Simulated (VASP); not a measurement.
# LiH in VASP: vibrations by perturbation theory with PBE

Aim: the vibrations by perturbation theory of LiH with PBE.

Everything below comes from runs of VASP 6.6.1. Logs are shortened: lines on timing, memory, paths and dates and some standing lists are left out, and cuts for length are marked.

## Step 1: The cell of the first run

The cell holds a sheet with vacuum, 2 atoms: a = 3.078 Å, b = 3.078 Å, c = 25.327 Å, α = 90.00°, β = 90.00°, γ = 120.00°.

## Step 2: Vibrations by perturbation theory, PBE

File INCAR:

```
ALGO = Normal ; DIPOL = 0.5 0.5 0.296
EDIFF = 1E-8 ; ENCUT = 750
GGA = PE ; GGA_COMPAT = False
IBRION = 8 ; IDIPOL = 3
ISIF = 2 ; ISMEAR = 0
LASPH = True ; LCHARG = False
LDIPOL = True ; LREAL = False
LWAVE = False ; NELM = 120
NELMDL = -8 ; NSW = 1
PREC = Accurate ; SIGMA = 0.01
```

File KPOINTS:

```
k-points
0
Gamma
  12 12 1
```

File POSCAR:

```
LiH
1.0
    3.0782453296     -0.0000003418      0.0000000000
   -1.5391223688      2.6658388255      0.0000000000
    0.0000000000      0.0000000000     25.3271890000
Li H
1 1
Direct
    0.3333333333      0.6666666667      0.2961244534
    0.0000000000      0.0000000000      0.2961244534
```

Potentials or basis: VASP PAW PBE potentials, release 64 (Li_sv, H).

Run with:

```
cat potpaw_PBE.64/Li_sv/POTCAR potpaw_PBE.64/H/POTCAR > POTCAR
mpirun -np 1 vasp_std > vasp.out
```

OUTCAR:

```text
EDIFF = 1E-8
   ENCUT = 750
   GGA = PE
   IBRION = 8
   ISIF = 2
   ISMEAR = 0
   LASPH = True
   LREAL = False
   NELM = 120
   NELMDL = -8
   NSW = 1
   PREC = Accurate

 ion  position               nearest neighbor table
   1  0.333  0.667  0.296-
   2  0.000  0.000  0.296-

  LATTYP: Found a hexagonal cell.
 ALAT       =     3.0782453296
 C/A-ratio  =     8.2278006748

  Lattice vectors:

 A1 = (   3.0782453296,  -0.0000003418,   0.0000000000)
 A2 = (  -1.5391223688,   2.6658388255,   0.0000000000)
 A3 = (   0.0000000000,   0.0000000000,  25.3271890000)

Analysis of symmetry for initial positions (statically):
=====================================================================
 Subroutine PRICEL returns:
 Original cell was already a primitive cell.

 Routine SETGRP: Setting up the symmetry group for a
 hexagonal supercell.

 Subroutine GETGRP returns: Found 12 space group operations
 (whereof  6 operations were pure point group operations)
 out of a pool of 24 trial point group operations.

The static configuration has the point symmetry C_3v.
 The point group associated with its full space group is D_3h.

Analysis of symmetry for dynamics (positions and initial velocities):
=====================================================================
 Subroutine PRICEL returns:
 Original cell was already a primitive cell.

 Routine SETGRP: Setting up the symmetry group for a
 hexagonal supercell.

 Subroutine GETGRP returns: Found 12 space group operations
 (whereof  6 operations were pure point group operations)
 out of a pool of 24 trial point group operations.

The dynamic configuration has the point symmetry C_3v.
 The point group associated with its full space group is D_3h.

 Subroutine INISYM returns: Found 12 space group operations
 (whereof  6 operations are pure point group operations),
 and found     1 'primitive' translations

----------------------------------------------------------------------------------------

                                     Primitive cell

  volume of cell :     207.8376

  direct lattice vectors                    reciprocal lattice vectors
     3.078245330 -0.000000342  0.000000000     0.324860418  0.187558202  0.000000000
    -1.539122369  2.665838825  0.000000000     0.000000042  0.375116475  0.000000000
     0.000000000  0.000000000 25.327189000     0.000000000  0.000000000  0.039483260

  length of vectors
     3.078245330  3.078245330 25.327189000     0.375116475  0.375116475  0.039483260

  position of ions in fractional coordinates (direct lattice)
     0.333333333  0.666666667  0.296124453
     0.000000000  0.000000000  0.296124453

  ion indices of the primitive-cell ions
   primitive index   ion index
                 1           1
                 2           2

----------------------------------------------------------------------------------------

 KPOINTS: k-points

Automatic generation of k-mesh.
 Grid dimensions read from file:
 generate k-points for:   12   12    1

 Generating k-lattice:

  Cartesian coordinates                     Fractional coordinates (reciprocal lattice)
     0.027071701  0.015629850  0.000000000     0.083333333 -0.000000000  0.000000000
     0.000000003  0.031259706  0.000000000    -0.000000000  0.083333333  0.000000000
     0.000000000  0.000000000  0.039483260     0.000000000  0.000000000  1.000000000
[... 80 lines left out ...]
   LEPSILON=     F    determine dielectric tensor
   LRPA    =     F    only Hartree local field effects (RPA)
 non-spin polarized calculation
 Gauss-broadening in eV      SIGMA  =   0.01
  energy-cutoff  :      750.00
  volume of cell :      207.84
 maximum number of plane-waves:      9734
 NGX is ok and might be reduce to    28
   NGX = 13   NGY = 13   NGZ =113

 dipolmoment           0.000000      0.000000      0.000000 electrons x Angstroem

--------------------------------------- Ionic step        1  -------------------------------------------

 number of electron       4.0000001 magnetization

 dipolmoment           0.000000      0.000000     -0.000000 electrons x Angstroem

 Free energy of the ion-electron system (eV)
  ---------------------------------------------------
  ext. energy  EPLUGINS =         0.00000000
  ---------------------------------------------------
  free energy    TOTEN  =        -5.78934925 eV

  energy without entropy =       -5.78934925  energy(sigma->0) =       -5.78934925

 E-fermi :  -4.9079     XC(G=0):  -1.1682

 val. band max:       -4.9833686337   @ k =   0.3333   0.3333   0.0000
 cond. band min:      -1.5099170292   @ k =   0.0000   0.0000   0.0000
 fundamental gap:      3.4734516045
 Fermi energy:        -4.9078960311

 k-point     1 :       0.0000    0.0000    0.0000
  band No.  band energies     occupation
      1     -48.3994      2.00000
      2      -6.8745      2.00000
      3      -1.5099      0.00000
      4       0.0936      0.00000
      5       0.5071      0.00000
      6       0.6084      0.00000
[... 154 lines left out ...]
 k-point    19 :       0.3333    0.3333    0.0000
  band No.  band energies     occupation
      1     -48.3842      2.00000
      2      -4.9834      2.00000
      3       0.7711      0.00000
      4       4.3118      0.00000
      5       4.8571      0.00000
      6       5.5135      0.00000

------------------------ aborting loop because EDIFF is reached ----------------------------------------

 vacuum level on the upper side and lower side of the slab       (xc-potential included)        -0.009        -0.009

  FORCE on cell =-STRESS in cart. coord.  units (eV):
  Direction    XX          YY          ZZ          XY          YZ          ZX
  --------------------------------------------------------------------------------------
  -------------------------------------------------------------------------------------
  Total       -0.0085826     -0.0085826     -0.0150891      0.0000000      0.0000000      0.0000000
  in kB       -0.0661619     -0.0661619     -0.1163187      0.0000000      0.0000000      0.0000000
  external PRESSURE =      -0.0828808 kB  Pullay stress =       0.0000000 kB

 VOLUME and BASIS-vectors are now :
 -----------------------------------------------------------------------------
  energy-cutoff  :      750.00
  volume of cell :      207.84
      direct lattice vectors                 reciprocal lattice vectors
     3.078245330 -0.000000342  0.000000000     0.324860418  0.187558202  0.000000000
    -1.539122369  2.665838825  0.000000000     0.000000042  0.375116475  0.000000000
     0.000000000  0.000000000 25.327189000     0.000000000  0.000000000  0.039483260

 POSITION                                       TOTAL-FORCE (eV/Angst)
 -----------------------------------------------------------------------------------
      0.00000      1.77723      7.50000         0.000000     -0.000000      0.000000
      0.00000      0.00000      7.50000        -0.000000      0.000000     -0.000000
 -----------------------------------------------------------------------------------
    total drift:                                0.000001     -0.000001     -0.000002

  FREE ENERGIE OF THE ION-ELECTRON SYSTEM (eV)
  ---------------------------------------------------
  free  energy   TOTEN  =        -5.7893492486 eV

  energy  without entropy=       -5.7893492486  energy(sigma->0) =       -5.78934925

[... ionic steps 2 to 3 ...]

--------------------------------------- Ionic step        4  -------------------------------------------

------------------------ aborting loop because EDIFF is reached ----------------------------------------
[... 11 lines left out ...]
[... ionic steps 8 to 8 ...]

--------------------------------------- Ionic step        9  -------------------------------------------

 Free energy of the ion-electron system (eV)
  ---------------------------------------------------
  ---------------------------------------------------
  free energy    TOTEN  =        -0.01827984 eV

  energy without entropy =       -0.01827984

------------------------ aborting loop because EDIFF is reached ----------------------------------------

 INTERNAL STRAIN TENSOR  FOR ION    2  DIRECTION 3   (eV/Angst):
 -----------------------------------------------------------------------------
     0.00723  0.00000  0.00000
     0.00000  0.00723 -0.00000
     0.00000  0.00000  0.00724

 INTERNAL STRAIN TENSOR FOR ION    2 for displacements in x,y,z  (eV/Angst):
          X           Y           Z          XY          YZ          ZX
  --------------------------------------------------------------------------------
  x    -0.00000     0.00000    -0.00000    -2.74356     0.00000     0.00000
  y    -2.74356     2.74356    -0.00000     0.00000     0.00000     0.00000
  z     0.00000    -0.00000     0.00000     0.00000    -0.00000    -0.00000

 SECOND DERIVATIVES (NOT SYMMETRIZED)
 ------------------------------------
               1X          1Y          1Z          2X          2Y          2Z
  1X    -3.753902    0.000000    0.000000    3.753902   -0.000000    0.000000
  1Y     0.000000   -3.753902    0.000000   -0.000000    3.753902    0.000000
  1Z     0.000000    0.000000   -2.121800    0.000000   -0.000000    2.121800
  2X     3.733260   -0.000000    0.000000   -3.733260    0.000000    0.000000
  2Y    -0.000000    3.733260    0.000000    0.000000   -3.733260    0.000000
  2Z    -0.000000    0.000000    1.671906    0.000000    0.000000   -1.671906

 Eigenvectors and eigenvalues of the dynamical matrix
 ----------------------------------------------------

   1 f  =   32.299969 THz   202.946692 2PiTHz 1077.411001 cm-1   133.581879 meV
             X         Y         Z           dx          dy          dz
      0.000000  1.777226  7.500000    -0.015438    0.353850   -0.000000
      0.000000  0.000000  7.500000     0.040761   -0.934286    0.000000
[... 21 lines left out ...]
   6 f/i=    0.944350 THz     5.933523 2PiTHz   31.500111 cm-1     3.905514 meV
             X         Y         Z           dx          dy          dz
      0.000000  1.777226  7.500000    -0.000000    0.000000    0.919475
      0.000000  0.000000  7.500000     0.000000    0.000000    0.393148

--------------------------------------------------------------------------------------------------------

 ELASTIC MODULI CONTR FROM IONIC RELAXATION (kBar)
 Direction    XX          YY          ZZ          XY          YZ          ZX
 --------------------------------------------------------------------------------
 XX         -13.8322     13.8322     -0.0000      0.0000      0.0000      0.0000
 YY          13.8322    -13.8322      0.0000      0.0000     -0.0000     -0.0000
 ZZ          -0.0000      0.0000     -0.0000     -0.0000      0.0000      0.0000
 XY           0.0000      0.0000     -0.0000    -13.8322      0.0000      0.0000
 YZ           0.0000     -0.0000      0.0000      0.0000     -0.0000     -0.0000
 ZX           0.0000     -0.0000      0.0000      0.0000     -0.0000     -0.0000
 --------------------------------------------------------------------------------

 vacuum level on the upper side and lower side of the slab         0.337         0.337
```

It took 13 min on 1 thread of Intel Xeon Platinum 8488C (Sapphire Rapids), shared host; peak memory 0.85 GiB.

What came out:

```
Highest phonon frequency at Γ : 1077 cm⁻¹
Most unstable mode            : 32i cm⁻¹
```

Phonon frequencies in cm⁻¹ (negative: imaginary):
| q point | frequencies |
| --- | --- |
| (0.000, 0.000, 0.000) | -32 -1 -1 733 1077 1077 |

Caveat: some modes are imaginary.

Refining the calculation:

There is a fault in the input of the VASP run above. The input combines linear response with the dipole correction (LDIPOL). VASP 6.6.1 accepts that, but its response along the slab's normal is then wrong, which can show as a false mode. The response step should run without the correction, or use finite differences.

The run was repeated with DIPOL, IDIPOL and LDIPOL removed from the response step, and nothing else changed.

|  | first run | second run |
| --- | --- | --- |
| lowest mode of the calculated cell (cm⁻¹) | -32 | -1 |
| highest mode of the calculated cell (cm⁻¹) | 1077 | 1077 |

A negative frequency stands for an imaginary one. With the change the lowest mode rises by 31 cm⁻¹. As far as this setting goes, the second run's values are the better ones. The other settings and the input cell are as before, and weren't tested.

Both runs used VASP 6.6.1, the later one in a build with local bug fixes that don't change this comparison. The second took 10 min on one core of an Intel Xeon 6975P-C, on a shared host.
